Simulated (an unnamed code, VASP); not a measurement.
# CdTe: VASP beside the unnamed code, part 2 of 2

Wanted: the spread between two codes on one cell, functional and k mesh.

VASP 6.6.1 and the unnamed code.

So far: Set-up; VASP: G0W0 gap, PBE.

### Step 3. The unnamed code: G0W0 gap, PBE

Level of this step: the unnamed code beside VASP: G0W0 on Kohn-Sham DFT, plane waves, PBE, G0W0 (unnamed code).

The unnamed code runs on its default PAW (the set named soft_2) files.

The same cell, functional and mesh now go to the unnamed code, which takes its cutoff from its data sets.

Contents of input.yaml:

```yaml
crystal:
  lattice:
    - [0.0, 3.24, 3.24]
    - [3.24, 0.0, 3.24]
    - [3.24, 3.24, 0.0]
  atoms:
    - { symbol: Cd, position: [0.0, 0.0, 0.0] }
    - { symbol: Te, position: [0.25, 0.25, 0.25] }
hamiltonian:
  xc: pbe
  pseudopotentials: { kind: paw }
kpoints:
  mp_grid: { grid: [8, 8, 8] }
scf:
  occupations: { method: fixed }
gw:
  n_empty_bands: 151
  ecut_chi: 100.0
  qp_bands: [v2, c2]
  qp_kpoints: band_edges
  screening: { model: contour_deformation }
```

On the command line:

```console
$ dft run input.yaml --threads 4 --pin off --max-ram 9216MiB --backend cpu --events-out ev --progress --plain --runs-dir out
```

Numbers of over 12 decimals in the logs are rounded to 6 here.

What it wrote:

```text
Engine: dft, aarch64-unknown-linux-gnu
Pseudopotentials: kind: paw
Pseudopotential: Cd, paw, valence charge 20, recommended cutoff 420 eV (normal), Cd.paw
Pseudopotential: Te, paw, valence charge 16, recommended cutoff 420 eV (normal), Te.paw
Functional definition: PBE
  parameter kappa = 0.804
  parameter beta = 0.066725
  exchange = pbe_x(kappa = kappa, mu = beta*pi^2/3)
  correlation = pbe_c(beta = beta)
Crystal: 2 atoms, lattice volume = 68.024 Å³
Basis set: ecut = 420 eV, 1363 PW (Γ)
Bands: 22, of which v1, the nominal top of the filled ones, is band 18 counted from 1 (17 counted from 0)
Symmetry: 24 space group operations
Space group: F-43m (ITA 216), of the structure as read, at distance tolerance 4.1e-5 Å
k-points: 29 of 512 (time reversal used)
Non-local potential: Cd, projectors of the file, l = 0: 3, l = 1: 2, l = 2: 2, l = 3: 1
Non-local potential: Te, projectors of the file, l = 0: 2, l = 1: 2, l = 2: 2, l = 3: 2
PAW form: soft (Blöchl's): semilocal exchange-correlation on the pseudo side does not see the compensation charge
PAW one-centre angular grid: Cd, 590 points (default); XC on 64 Gauss nodes
PAW one-centre angular grid: Te, 590 points (default); XC on 64 Gauss nodes
Initial density: superposition of atomic densities (neutral atoms: chi_scale 0, normalization atom), corrected by the library's trained network
Initial wavefunctions: pseudopotential atomic-orbital guess
Functional: x = pbe(κ = 0.804, μ = 0.219515), c = pbe(β = 0.066725)
SCF iter   1: F=—  HF=-15235.305506 eV  |F-HF|=—  |Δ(HF+E_count)|=         —  Δρ=1.45e-3  dr2=3.55e-3  ethr=1.77e-3  ⟨swp⟩=4.8  Hψ=2472  notcnv=0  defer=54
preconditioner: auto → none  [insulator: Δε(μ)=0.753 eV  Ē_g=11.418 eV  n_scr=14 (ndim 8)  ℏωp=19.1 eV  f_vac=0.191  ε∞_Penn≈3.8]
SCF iter   2: F=—  HF=-15235.304757 eV  |F-HF|=—  |Δ(HF+E_count)|=   7.49e-4  Δρ=5.55e-4  dr2=2.18e-4  ethr=9.86e-6  ⟨swp⟩=3.0  Hψ=1257  notcnv=0  defer=53
SCF iter   3: F=—  HF=-15235.304800 eV  |F-HF|=—  |Δ(HF+E_count)|=   4.36e-5  Δρ=2.12e-4  dr2=3.24e-5  ethr=6.07e-7  ⟨swp⟩=2.9  Hψ=1203  notcnv=0  defer=53
SCF iter   4: F=—  HF=-15235.304832 eV  |F-HF|=—  |Δ(HF+E_count)|=   3.17e-5  Δρ=7.88e-5  dr2=5.19e-6  ethr=9.01e-8  ⟨swp⟩=2.0  Hψ=925  notcnv=0  defer=43
SCF iter   5: F=—  HF=-15235.304844 eV  |F-HF|=—  |Δ(HF+E_count)|=   1.14e-5  Δρ=2.02e-5  dr2=2.41e-7  ethr=1.44e-8  ⟨swp⟩=2.0  Hψ=902  notcnv=0  defer=51
SCF iter   6: F=-15235.304845 eV  HF=-15235.304845 eV  |F-HF|=1.15e-8  |Δ(HF+E_count)|=   1.05e-6  Δρ=2.46e-6  dr2=3.32e-9  ethr=2.78e-10  ⟨swp⟩=6.5  Hψ=2557  notcnv=0
SCF 1 converged in 6 iterations: F = -15235.304845 eV  dr2 = 3.32e-9
  greatest PAW one-centre occupation: 1.000 electrons in one spin orbital (limit 2), on the Cd atom at site 0 (counted from 0), in its partial waves of l = 0
NSCF: frozen V_eff on 29 k-points
G₀W₀ screening: q 1/29
G₀W₀ screening: q 2/29 (q-point 23)
G₀W₀ screening: q 3/29 (q-point 26)
G₀W₀ screening: q 4/29 (q-point 7)
G₀W₀ screening: q 5/29 (q-point 8)
G₀W₀ screening: q 6/29 (q-point 9)
G₀W₀ screening: q 7/29 (q-point 10)
G₀W₀ screening: q 8/29 (q-point 11)
G₀W₀ screening: q 9/29 (q-point 14)
G₀W₀ screening: q 10/29 (q-point 15)
G₀W₀ screening: q 11/29 (q-point 16)
G₀W₀ screening: q 12/29 (q-point 19)
G₀W₀ screening: q 13/29 (q-point 22)
G₀W₀ screening: q 14/29 (q-point 24)
G₀W₀ screening: q 15/29 (q-point 25)
G₀W₀ screening: q 16/29 (q-point 27)
G₀W₀ screening: q 17/29 (q-point 12)
G₀W₀ screening: q 18/29 (q-point 17)
G₀W₀ screening: q 19/29 (q-point 20)
G₀W₀ screening: q 20/29 (q-point 28)
G₀W₀ screening: q 21/29 (q-point 2)
G₀W₀ screening: q 22/29 (q-point 3)
G₀W₀ screening: q 23/29 (q-point 4)
G₀W₀ screening: q 24/29 (q-point 6)
G₀W₀ screening: q 25/29 (q-point 13)
G₀W₀ screening: q 26/29 (q-point 18)
G₀W₀ screening: q 27/29 (q-point 29)
G₀W₀ screening: q 28/29 (q-point 5)
G₀W₀ screening: q 29/29 (q-point 21)
G₀W₀ self-energy: k 1/14
G₀W₀ self-energy: k 2/14
G₀W₀ self-energy: k 3/14
G₀W₀ self-energy: k 4/14
G₀W₀ self-energy: k 5/14
G₀W₀ self-energy: k 6/14
G₀W₀ self-energy: k 7/14
G₀W₀ self-energy: k 8/14
G₀W₀ self-energy: k 9/14
G₀W₀ self-energy: k 10/14
G₀W₀ self-energy: k 11/14
G₀W₀ self-energy: k 12/14
G₀W₀ self-energy: k 13/14
G₀W₀ self-energy: k 14/14
SCF converged after 6 iterations
Free energy (F): -15235.304845 eV
Harris-Foulkes:  -15235.304845 eV  (|F-HF|=1.15e-8)
Internal energy: -15235.304845 eV  (E = F + TS)
E sigma→0 (E₀):  -15235.304845 eV
Fermi energy:    7.466980 eV
--- Per-component energies (eV) ---
  E_band       = -789.649139
  E_kinetic    = 685.778820
  E_local      = -5418.319586  (includes V_loc(G=0)·N_el)
  E_nonlocal   = -276.783765
  E_hartree    = 2733.084254
  E_xc         = -301.190035
  E_vxc        = -325.998734  (∫ρ·V_xc dr)
  E_paw        = -8745.850097  (= ΣΔE_a)
  E_vpaw       = -920.496547  (= ΣTr[D̂ρ^β])
  E_aug_tail   = -0.000149  (compensation charges beyond the density's cutoff)
  E_ewald      = -3912.024287
  E_smearing   = -0.000000  (= −TS)
  E_closure    = 0.000000  (closes the sum)
  Σ components = -15235.304845   (vs F -15235.304845, Δ=0.00e0)
--- Band table (eV; the first three rows and the last of 29) ---
  k-point 0: bands = [... 14 lower, -0.5493, 7.4670, 7.4670, 7.4670, 8.2409, 12.0864, 12.0864, 12.0864]
  k-point 1: bands = [... 14 lower, -0.5502, 6.2475, 7.3299, 7.3299, 9.1175, 12.0657, 12.2980, 12.2980]
  k-point 2: bands = [... 14 lower, -0.5498, 4.7466, 7.0393, 7.0393, 9.4622, 12.6368, 12.6368, 12.8340]
  k-point 28: bands = [... 14 lower, 0.0228, 3.2883, 5.1483, 5.2742, 11.7264, 12.1561, 13.0390, 13.7847]
--- G₀W₀: contour deformation, 7 samples at zero and on the imaginary axis and 3 off it, 512 q-points, 151 empty bands' worth ---
  eigenvalues of the whole cell's RPA ε∞ on this k-mesh (on a slab, of 1 + 4πα/V) = 9.8574, 9.8574, 9.8574; static W/v taken at q = 0 is 0.101446
  bands read: the sum over 169 bands ends inside a degenerate multiplet in 4 slots, whose members it reads at an even weight; the widest, k=0: bands 169 to 170 (counted from 1) at 1/2 each
  gw.qp_kpoints: band_edges: 14 of 29 stored k-points solved, in 1 pass; an edge of the gap read off the rows below is read off those points alone
    valence top: of the k-points left out ik 6 came nearest to being solved in a further pass, in band 18 (counted from 1, as in the quasiparticle table): it holds the edge there only if its correction is more favourable than any solved in that band by at least 0.675 eV; those differ by 0.148 eV
    conduction bottom: of the k-points left out ik 9 came nearest to being solved in a further pass, in band 19 (counted from 1, as in the quasiparticle table): it holds the edge there only if its correction is more favourable than any solved in that band by at least 1.504 eV; those differ by 0.411 eV
    ik  band        ε_KS         Σx   Σc(E_QP)       V_xc       Z   E_QP_lin       E_QP  E_QP is
     0    17      7.4670   -17.6869     1.2950   -15.8915  0.7580     6.9541     6.9667  root
     0    18      7.4670   -17.6869     1.2950   -15.8915  0.7580     6.9541     6.9667  root
     0    19      8.2409    -9.7655    -3.3440   -13.3048  0.7851     8.4372     8.4362  root
     0    20     12.0864    -6.6871    -3.9972   -10.8523  0.7609    12.2554    12.2544  root
     1    17      7.3299   -17.4908     1.3421   -15.6341  0.7567     6.8014     6.8153  root
     1    18      7.3299   -17.4908     1.3421   -15.6341  0.7567     6.8014     6.8153  root
     1    19      9.1175   -10.2505    -3.2453   -13.6686  0.7766     9.2912     9.2904  root
     1    20     12.0657    -6.8445    -3.9731   -10.9514  0.7611    12.2002    12.1995  root
     2    17      7.0393   -17.1384     1.4485   -15.1472  0.7536     6.4797     6.4965  root
     2    18      7.0393   -17.1384     1.4485   -15.1472  0.7536     6.4797     6.4965  root
     2    19      9.4622    -8.9079    -3.5851   -12.6990  0.7767     9.6697     9.6683  root
     2    20     12.6368    -6.7778    -4.1604   -11.1171  0.7522    12.8171    12.8157  root
     3    17      6.7885   -16.8695     1.5398   -14.7649  0.7508     6.2042     6.2238  root
     3    18      6.7885   -16.8695     1.5398   -14.7649  0.7508     6.2042     6.2238  root
     3    19      9.3592    -8.5708    -3.5816   -12.3462  0.7787     9.5541     9.5529  root
     3    20     12.7078    -6.6105    -4.1238   -10.8890  0.7522    12.8634    12.8624  root
     4    17      6.6932   -16.7708     1.5742   -14.6239  0.7496     6.0999     6.1205  root
     4    18      6.6932   -16.7708     1.5742   -14.6239  0.7496     6.0999     6.1205  root
     4    19      9.2927    -8.5573    -3.5622   -12.3083  0.7794     9.4826     9.4815  root
     4    20     12.6773    -6.5455    -4.0871   -10.7753  0.7532    12.8209    12.8200  root
     5    17      7.0933   -17.1339     1.4105   -15.1878  0.7543     6.5417     6.5577  root
     5    18      7.0933   -17.1339     1.4105   -15.1878  0.7543     6.5417     6.5577  root
     5    19      9.5123   -10.7489    -3.2789   -14.2198  0.7720     9.7055     9.7043  root
     5    20     11.4795    -6.2885    -3.8410   -10.2304  0.7703    11.5808    11.5805  root
[...]
20    17      5.6056   -15.6052     1.9687   -12.9993  0.7320     4.9338     4.9684  root
    20    18      5.6056   -15.6052     1.9687   -12.9993  0.7320     4.9338     4.9684  root
    20    19     10.0840    -5.9965    -3.4361    -9.3849  0.7854    10.0362    10.0361  root
    20    20     10.1496    -8.1878    -3.6086   -11.9498  0.7734    10.3038    10.3030  root
    28    17      5.1483   -15.8158     2.2474   -12.9151  0.7203     4.4530     4.4950  root
    28    18      5.2742   -14.7938     2.0286   -12.1171  0.7250     4.5862     4.6260  root
    28    19     11.7264    -9.5057    -4.3773   -14.2458  0.7386    12.0964    12.0891  root
    28    20     12.1561    -6.7445    -3.8125   -10.5745  0.7591    12.1736    12.1736  root
```

The job ended after 7.3 min (4 threads of Arm Neoverse V1, shared host; peak memory 0.71 GiB; 27 min of CPU time).

### Step 4. Side by side

Known differences besides the potentials themselves: the two programs' PAW sets differ in cores and partial waves; the data sets hold 36 valence electrons in the unnamed code (default PAW (the set named soft_2) files) and 18 in VASP; the cutoff is 420 eV in the unnamed code and 300 eV in VASP; VASP leaves aspherical gradient terms in its spheres out (LASPH is not set), the unnamed code keeps them; the unnamed code integrates over frequency by contour deformation, VASP on a grid of NOMEGA points. Total energies have different zeros and are not compared.

The two programs side by side:

| quantity | unnamed code | VASP | difference |
| --- | --- | --- | --- |
| G0W0 gap on the mesh (eV) | 1.48 | 1.54 | -0.06 |
| PBE gap under it (eV) | 0.77 | 0.76 | +0.01 |

### Step 5. Results

```yaml
difference_in_g0w0_gap_on_the_mesh_g0w0_gap_pbe: -0.060 eV
```

In words: The difference in G0W0 gap on the mesh is -0.060 eV (G0W0 gap, PBE), within the 0.15 eV picked in this series as the mark of a large difference. Such differences can come from data sets, numerical settings and the points named under the comparisons, not from the functional's error against experiment.

[Lines on the potential files, build, host, timing and source positions are cut from VASP's logs without a mark.]

[Logs are printed without paths, hosts, clocks, repeated set-up lines and the standing remarks that a program may print on its own settings, such as how far it seeks lower states.]

[Hosts, paths, dates, database ids (printed as entryN), source tags and the programs' standing remarks are cut or masked in the printed files.]
